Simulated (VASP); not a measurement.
Here is a VASP 6.6.1 calculation.

Contents of INCAR:

```
PREC     = Accurate       # precision mode
ENCUT    = 600            # plane-wave cutoff, eV
EDIFF    = 1E-7           # SCF threshold, eV
ISMEAR   = 0              # smearing method
SIGMA    = 0.01           # smearing width, eV
LREAL    = False          # projectors in reciprocal space
LASPH    = True           # aspherical terms in the spheres
NELM     = 120            # most SCF steps
ALGO     = Normal         # electronic algorithm
ISIF     = 3              # what is computed and relaxed
LWAVE    = False          # write WAVECAR
LCHARG   = False          # write CHGCAR
IBRION   = 2              # ionic algorithm
NSW      = 100            # ionic steps
EDIFFG   = -0.02          # ionic threshold
GGA_COMPAT= False        
NELMIN   = 4
```

The input KPOINTS:

```
regular mesh
0
Gamma
  6 6 6
```

The input POSCAR:

```
KMgF3
1.0
    3.9859000000      0.0000000000      0.0000000000
    0.0000000000      3.9859000000      0.0000000000
    0.0000000000      0.0000000000      3.9859000000
K Mg F
1 1 3
Direct
    0.5000000000      0.5000000000      0.5000000000
    0.0000000000      0.0000000000      0.0000000000
    0.5000000000      0.0000000000      0.0000000000
    0.0000000000      0.5000000000      0.0000000000
    0.0000000000      0.0000000000      0.5000000000
```

Potentials or basis: VASP PAW LDA potentials, release 64 (K_sv, Mg_sv, F).

Command:

```console
$ cat potpaw_LDA.64/K_sv/POTCAR potpaw_LDA.64/Mg_sv/POTCAR potpaw_LDA.64/F/POTCAR > POTCAR
$ mpirun -np 1 vasp_std > vasp.out
```

Task: What does it give for the relaxed cell?

Result: a = 3.908 Å, b = 3.908 Å, c = 3.908 Å, α = 90.00°, β = 90.00°, γ = 90.00°.

Task: What does it give for the space group after relaxing (to 0.1 Å)?

Result: Pm-3m (No. 221).

Final structure:
```xyz
5
Lattice="3.9082 0.0000 0.0000 0.0000 3.9082 0.0000 0.0000 0.0000 3.9082" Properties=species:S:1:pos:R:3 pbc="T T T"
K     1.9541    1.9541    1.9541
Mg    0.0000    0.0000    0.0000
F     1.9541    0.0000    0.0000
F     0.0000    1.9541    0.0000
F     0.0000    0.0000    1.9541
```

 Zero-point motion and thermal expansion aren't in these numbers.

Checking the settings:

A setting needs another look in the VASP run above. ENCUT = 600 eV leaves little margin over the default cutoff (ENMAX) of the Mg_sv potential. An incomplete basis shows most in the stress, where it acts as a false pressure (Pulay stress), and so also in a relaxed cell. The usual choice for stresses is about 1.3 times the largest ENMAX.

The run was repeated with this line in the INCAR, and nothing else changed:

```
ENCUT = 650
```

|  | first run | second run |
| --- | --- | --- |
| relaxed volume per atom (Å³) | 11.94 | 11.93 |
| relaxed length of the first cell vector (Å) | 3.908 | 3.907 |

Here the values hardly move, which could only be known by checking.

Both runs used VASP 6.6.1, the later one in a build with local bug fixes that don't change this comparison. The second took 49 s on one core of an Intel Xeon 6975P-C, on a shared host.
